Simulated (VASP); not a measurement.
GaRe4:

```xyz
5
Lattice="-2.7612 2.7612 2.7612 2.7612 -2.7612 2.7612 2.7612 2.7612 -2.7612" Properties=species:S:1:pos:R:3 pbc="T T T"
Ga    0.0000    0.0000    0.0000
Re    1.3806    1.3806   -1.3806
Re    1.3806   -1.3806    1.3806
Re   -1.3806    1.3806    1.3806
Re    1.3806    1.3806    1.3806
```

The cell was generated, and may not be a known phase.

```yaml
Program: VASP 6.6.1
Task: relaxation of cell and atoms
Functional: PBE
Potentials_or_basis: VASP PAW PBE potentials, release 64 (Ga_d, Re)
Cutoff: 600 eV
k_mesh: 4 × 4 × 4
Occupations: gaussian, width 0.1 eV
Spin: no spin polarisation
```

At the start: pressure 10.9 GPa; volume 16.84 Å³/atom.

**Question.** Where does the relaxation end?

**Answer.** Over 4 steps the energy falls by 25.0 meV/atom and the volume is 17.62 Å³/atom (+4.6 %); space group Im-3m (No. 229, to 0.1 Å) before and after.

Step by step:
| step | energy change (eV) | largest force (eV/Å) | pressure (GPa) | volume (Å³) |
| --- | --- | --- | --- | --- |
| 1 | 0.0000 | 0.0000 | 10.93 | 84.21 |
| 2 | 0.6162 | 0.0000 | -19.42 | 99.00 |
| 3 | -0.1248 | 0.0000 | -0.45 | 88.25 |
| 4 | -0.1251 | 0.0000 | 0.00 | 88.08 |

Final structure:
```xyz
5
Lattice="-2.8029 2.8029 2.8029 2.8029 -2.8029 2.8029 2.8029 2.8029 -2.8029" Properties=species:S:1:pos:R:3 pbc="T T T"
Ga    0.0000    0.0000    0.0000
Re    1.4014    1.4014   -1.4014
Re    1.4014   -1.4014    1.4014
Re   -1.4014    1.4014    1.4014
Re    1.4014    1.4014    1.4014
```

Caveat: the k points lie up to 0.40 Å⁻¹ apart in the final cell; the highest band isn't always empty, so the run may have too few bands.

The PBE cell relaxation behind this (5 atoms in its input) took 1.7 min of wall time on one MPI rank of Intel Xeon 6975P-C (Granite Rapids). The command was `mpirun -np 1 vasp_std > vasp.out`. The host was shared with other jobs, which can slow a run.

Checking the settings:

There is a warning in the output of the VASP run above:

```
Your highest band is occupied at some k-points! Unless you are
performing a calculation for an insulator or semiconductor, without
unoccupied bands, you have included TOO FEW BANDS!! Please increase
the parameter NBANDS in file INCAR to ensure that the highest band
is unoccupied at all k-points. It is always recommended to include
a few unoccupied bands to accelerate the convergence of
molecular-dynamics runs (even for insulators or semiconductors),
since the presence of unoccupied bands improves wavefunction
prediction and helps to suppress 'band-crossings'.
```

With 24 bands the highest one wasn't always empty. A run without an empty band can't tell whether further states should be occupied, and if they should, its results are off.

So the calculation was run again with this line in the INCAR, and nothing else changed:

```
NBANDS = 34
```

The warning no longer appears.

|  | first run | second run |
| --- | --- | --- |
| energy per atom, σ → 0 (eV) | -8.8422 | -8.8457 |
| relaxed volume per atom (Å³) | 17.62 | 17.61 |

With the change the energy per atom falls by 0.0035 eV. As far as this setting goes, the second run's values are the better ones. The other settings and the input cell are as before, and weren't tested.

Both runs used VASP 6.6.1, the later one in a build with local bug fixes that don't change this comparison. The second took 90 s on one core of an Intel Xeon 6975P-C, on a shared host.
